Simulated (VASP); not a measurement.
# MgCdO (P4/mmm) in VASP: a series of runs, part 2 of 3

VASP 6.6.1. The steps go on from the part before.

**3. Single point, PBE, collinear spin, ferromagnetic start**

This run uses another cell than the first one, of 22.49 Å³/atom, 0.977 times its volume.

File INCAR:

```
PREC = Accurate
ENCUT = 600
EDIFF = 1E-6
ISMEAR = 0
SIGMA = 0.1
LREAL = F
LASPH = T
NELM = 200
ALGO = Normal
ISIF = 2
LWAVE = F
LCHARG = T
ISPIN = 2
MAGMOM = 0 0 1
LORBIT = 11
GGA = PE
LELF = T
LVHAR = T
NBANDS = 29
GGA_COMPAT = F
```

File KPOINTS:

```
Automatic mesh
0
Gamma
  6 6 4
```

File POSCAR:

```
MgCdO
1.0
    3.1721165802      0.0000000000      0.0000000000
    0.0000000000      3.1721165802      0.0000000000
    0.0000000000      0.0000000000      6.7039446044
Mg Cd O
1 1 1
Direct
    0.0000000000      0.0000000000      0.5000000000
    0.0000000000      0.0000000000      0.0000000000
    0.5000000000      0.5000000000      0.0000000000
```

Potentials or basis: VASP PAW PBE potentials, release 64 (Mg_sv, Cd_sv_GW, O).

On the command line:

```bash
$ cat potpaw_PBE.64/Mg_sv/POTCAR potpaw_PBE.64/Cd_sv_GW/POTCAR potpaw_PBE.64/O/POTCAR > POTCAR
$ mpirun -np 1 vasp_std > vasp.out
```

OUTCAR:

```text
PREC = Accurate
   ENCUT = 600
   EDIFF = 1E-6
   ISMEAR = 0
   LREAL = F
   LASPH = T
   NELM = 200
   ISIF = 2
   ISPIN = 2
   LORBIT = 11
   GGA = PE

 ion  position               nearest neighbor table
   1  0.000  0.000  0.500-
   2  0.000  0.000  0.000-   3 2.24   3 2.24   3 2.24   3 2.24
   3  0.500  0.500  0.000-   2 2.24   2 2.24   2 2.24   2 2.24

  LATTYP: Found a simple tetragonal cell.
 ALAT       =     3.1721165802
 C/A-ratio  =     2.1133979269

  Lattice vectors:

 A1 = (   3.1721165802,   0.0000000000,   0.0000000000)
 A2 = (   0.0000000000,   3.1721165802,   0.0000000000)
 A3 = (   0.0000000000,   0.0000000000,   6.7039446044)

Analysis of symmetry for initial positions (statically):
=====================================================================
 Subroutine PRICEL returns:
 Original cell was already a primitive cell.

 Routine SETGRP: Setting up the symmetry group for a
 simple tetragonal supercell.

 Subroutine GETGRP returns: Found 16 space group operations
 (whereof 16 operations were pure point group operations)
 out of a pool of 16 trial point group operations.

The static configuration has the point symmetry D_4h.

Analysis of symmetry for dynamics (positions and initial velocities):
=====================================================================
 Subroutine PRICEL returns:
 Original cell was already a primitive cell.

 Routine SETGRP: Setting up the symmetry group for a
 simple tetragonal supercell.

 Subroutine GETGRP returns: Found 16 space group operations
 (whereof 16 operations were pure point group operations)
 out of a pool of 16 trial point group operations.

The dynamic configuration has the point symmetry D_4h.

Analysis of structural, dynamic, and magnetic symmetry:
=====================================================================
 Subroutine PRICEL returns:
 Original cell was already a primitive cell.

 Routine SETGRP: Setting up the symmetry group for a
 simple tetragonal supercell.

 Subroutine GETGRP returns: Found 16 space group operations
 (whereof 16 operations were pure point group operations)
 out of a pool of 16 trial point group operations.

The overall configuration has the point symmetry D_4h.

 Subroutine INISYM returns: Found 16 space group operations
 (whereof 16 operations are pure point group operations),
 and found     1 'primitive' translations

----------------------------------------------------------------------------------------

                                     Primitive cell

  volume of cell :      67.4573

  direct lattice vectors                    reciprocal lattice vectors
     3.172116580  0.000000000  0.000000000     0.315246926  0.000000000  0.000000000
     0.000000000  3.172116580  0.000000000     0.000000000  0.315246926  0.000000000
     0.000000000  0.000000000  6.703944604     0.000000000  0.000000000  0.149165910

  length of vectors
     3.172116580  3.172116580  6.703944604     0.315246926  0.315246926  0.149165910

  position of ions in fractional coordinates (direct lattice)
     0.000000000  0.000000000  0.500000000
     0.000000000  0.000000000  0.000000000
     0.500000000  0.500000000  0.000000000
[... 70 lines left out ...]
   ISTART =      0    job   : 0-new  1-cont  2-samecut
   ICHARG =      2    charge: 1-file 2-atom 10-const
   ISPIN  =      2    spin polarized calculation?
   LNONCOLLINEAR =      F non collinear calculations
   LSORBIT =      F    spin-orbit coupling
   LASPH  =      T    aspherical Exc in radial PAW
   ENCUT  =  600.0 eV  44.10 Ry    6.64 a.u.   6.34  6.34 13.39*2*pi/ulx,y,z
   NELM   =    200;   NELMIN=  2; NELMDL= -5     # of ELM steps
   EDIFF  = 0.1E-05   stopping-criterion for ELM
   LREAL  =      F    real-space projection
   EDIFFG = 0.1E-04   stopping-criterion for IOM
   NSW    =      0    number of steps for IOM
   IBRION =     -1    ionic relax: 0-MD 1-quasi-New 2-CG
   NFREE  =      0    steps in history (QN), initial steepest desc. (CG)
   ISIF   =      2    stress and relaxation
   ISYM   =      2    0-nonsym 1-usesym 2-fastsym
   POTIM  = 0.5000    time-step for ionic-motion
   TEBEG  =    0.0;   TEEND  =   0.0 temperature during run
   PSTRESS=    0.0 pullay stress
   NELECT =      36.0000    total number of electrons
   NUPDOWN=      -1.0000    fix difference up-down
   EMIN   =  10.00;   EMAX   =-10.00  energy-range for DOS
   EFERMI =   0.00;   METHOD = LEGACY
   ISMEAR =     0;   SIGMA  =   0.10  broadening in eV -4-tet -1-fermi 0-gaus
   EFERMI_NEDOS =   21; number of points for ismear=-14 and -15
   IALGO  =     38    algorithm
   IMIX   =      4    mixing-type and parameters
     AMIX     =   0.40;   BMIX     =  1.00
     AMIX_MAG =   1.60;   BMIX_MAG =  1.00
  volume/ion in A,a.u.               =      22.49       151.74
  Fermi-wavevector in a.u.,A,eV,Ry     =   1.327902  2.509371 23.991484  1.763324
  Thomas-Fermi vector in A             =   2.457180
   LORBIT       =     11    0 simple, 1 ext, 2 COOP (PROOUT), +10 PAW based schemes
   GGA     = PE    functional components
   LHFCALC =     F    Hartree Fock is set to
   AEXX    =    0.0000 exact exchange contribution
   IVDW    =     0    specifies the selected vdW correction
   LEPSILON=     F    determine dielectric tensor
   LRPA    =     F    only Hartree local field effects (RPA)
 spin polarized calculation
 Gauss-broadening in eV      SIGMA  =   0.10
  energy-cutoff  :      600.00
  volume of cell :       67.46
 maximum number of plane-waves:      2272
 NGX is ok and might be reduce to    28
   NGX = 13   NGY = 13   NGZ = 27

 number of electron      35.9999978 magnetization       0.1250509

 number of electron      35.9999977 magnetization      -0.0002319

 Free energy of the ion-electron system (eV)
  ---------------------------------------------------
  ext. energy  EPLUGINS =         0.00000000
  ---------------------------------------------------
  free energy    TOTEN  =        -8.15721470 eV

  energy without entropy =       -8.15109202  energy(sigma->0) =       -8.15415336

 E-fermi :   2.2719     XC(G=0):  -8.8405

 val. band max:        2.2356820450   @ k =   0.5000   0.0000   0.5000
 cond. band min:       2.3196361454   @ k =   0.1667   0.0000   0.2500
 fundamental gap:      0.0839541004
 Fermi energy:         2.2719328002

 spin component 1

 k-point     1 :       0.0000    0.0000    0.0000
  band No.  band energies     occupation
      1     -99.6820      1.00000
      2     -74.1352      1.00000
      3     -60.9308      1.00000
      4     -60.6641      1.00000
      5     -60.6641      1.00000
      6     -40.9380      1.00000
[... 757 lines left out ...]
     28      15.2453      0.00000
     29      15.2968      0.00000

 [... further k-points ...]

 spin component 2

 k-point     1 :       0.0000    0.0000    0.0000
  band No.  band energies     occupation
      1     -99.6820      1.00000
      2     -74.1353      1.00000
      3     -60.9308      1.00000
      4     -60.6641      1.00000
      5     -60.6641      1.00000
      6     -40.9381      1.00000
[... 757 lines left out ...]
     28      15.2446      0.00000
     29      15.2968      0.00000

 [... further k-points ...]
[... 5 lines left out ...]
  --------------------------------------------------------------------------------------
  -------------------------------------------------------------------------------------
  Total       -0.1743041     -0.1743041     -0.0627719      0.0000000      0.0000000     -0.0000000
  in kB       -4.1398967     -4.1398967     -1.4908955      0.0000000      0.0000000     -0.0000000
  external PRESSURE =      -3.2568963 kB  Pullay stress =       0.0000000 kB

 VOLUME and BASIS-vectors are now :
 -----------------------------------------------------------------------------
  energy-cutoff  :      600.00
  volume of cell :       67.46
      direct lattice vectors                 reciprocal lattice vectors
     3.172116580  0.000000000  0.000000000     0.315246926  0.000000000  0.000000000
     0.000000000  3.172116580  0.000000000     0.000000000  0.315246926  0.000000000
     0.000000000  0.000000000  6.703944604     0.000000000  0.000000000  0.149165910

 POSITION                                       TOTAL-FORCE (eV/Angst)
 -----------------------------------------------------------------------------------
      0.00000      0.00000      3.35197         0.000000      0.000000      0.000000
      0.00000      0.00000      0.00000         0.000000      0.000000      0.000000
      1.58606      1.58606      0.00000         0.000000      0.000000      0.000000
 -----------------------------------------------------------------------------------
    total drift:                               -0.000000      0.000000     -0.000000

  FREE ENERGIE OF THE ION-ELECTRON SYSTEM (eV)
  ---------------------------------------------------
  free  energy   TOTEN  =        -8.1572147048 eV

  energy  without entropy=       -8.1510920188  energy(sigma->0) =       -8.15415336

 total charge

# of ion       s       p       d       f       tot
--------------------------------------------------
    1        2.152   5.953   0.002   0.000   8.106
    2        2.242   6.160   9.223   0.013  17.638
    3        1.576   3.329   0.000   0.000   4.905
--------------------------------------------------
tot          5.969  15.442   9.225   0.013  30.649

 magnetization (x)

# of ion       s       p       d       f       tot
--------------------------------------------------
    1        0.000  -0.000  -0.000   0.000  -0.000
    2        0.000   0.000  -0.000   0.000   0.000
    3       -0.000  -0.000   0.000   0.000  -0.000
--------------------------------------------------
tot          0.000  -0.000  -0.000   0.000  -0.000
```

OSZICAR:

```text
N       E                     dE             d eps       ncg     rms          rms(c)
DAV:   1     0.631931253643E+03    0.63193E+03   -0.22220E+04  3776   0.164E+03
DAV:   2     0.618015813586E+02   -0.57013E+03   -0.51425E+03  3490   0.587E+02
DAV:   3    -0.180251951867E+01   -0.63604E+02   -0.62413E+02  5371   0.202E+02
DAV:   4    -0.981177561833E+01   -0.80093E+01   -0.79041E+01  5427   0.539E+01
DAV:   5    -0.104260448554E+02   -0.61427E+00   -0.61296E+00  4800   0.110E+01    0.179E+01
DAV:   6    -0.839986305570E+01    0.20262E+01   -0.10076E+01  5205   0.383E+01    0.166E+01
DAV:   7    -0.820049226888E+01    0.19937E+00   -0.18744E+00  4619   0.788E+00    0.104E+01
DAV:   8    -0.817285046496E+01    0.27642E-01   -0.44088E-01  4301   0.531E+00    0.122E+00
DAV:   9    -0.815789205452E+01    0.14958E-01   -0.97817E-02  4898   0.195E+00    0.595E-01
DAV:  10    -0.815784366073E+01    0.48394E-04   -0.41724E-03  4680   0.484E-01    0.237E-01
DAV:  11    -0.815721264101E+01    0.63102E-03   -0.22960E-03  4647   0.396E-01    0.120E-01
DAV:  12    -0.815721420916E+01   -0.15682E-05   -0.20619E-04  5022   0.174E-01    0.319E-02
DAV:  13    -0.815721381652E+01    0.39264E-06   -0.22830E-05  4022   0.339E-02    0.152E-02
DAV:  14    -0.815721470476E+01   -0.88823E-06   -0.41069E-06  3805   0.207E-02
   1 F= -.81572147E+01 E0= -.81541534E+01  d E =-.612269E-02  mag=    -0.0002
```

Run time: 1.7 min. Hardware: 1 thread of Intel Xeon Platinum 8375C at 2.90GHz (Ice Lake), shared host; peak memory 0.31 GiB.

What came out:

* Free energy: -8.1572 eV
* Pressure: -0.3 GPa
* Band gap on the k mesh: zero (filled and empty bands overlap)
* Net moment: 0.00 μB per cell
* Valence electrons inside the program's atomic spheres: Mg 8.11; Cd 17.64; O 4.91

Caveat: the cutoff is under 1.25 times the usual one of these potentials, so pressure, stress and relaxed cells hold a basis-set (Pulay) error.

[end of part 2 of 3]

The «fundamental gap» in VASP's log is the distance between the sampled levels on either side of the Fermi energy, which even a metal has on a finite mesh.

Follow-up:

A setting needs another look in one of the VASP runs behind these results (MgCdO, PBE, 6×6×4 mesh, Mg_sv Cd_sv_GW). ENCUT = 600 eV leaves little margin over the default cutoff (ENMAX) of the Mg_sv potential. An incomplete basis shows most in the stress, where it acts as a false pressure (Pulay stress), and so also in a relaxed cell. The usual choice for stresses is about 1.3 times the largest ENMAX.

So the calculation was run again with this line in the INCAR, all else as before:

```
ENCUT = 650
```

|  | first run | second run |
| --- | --- | --- |
| pressure (GPa) | -0.33 | -0.25 |

Here the changes are small in absolute terms, which could only be known by checking.

Both runs used VASP 6.6.1, the later one in a build with local bug fixes that don't change this comparison. The second took 85 s on one core of an Intel Xeon 6975P-C, on a shared host.
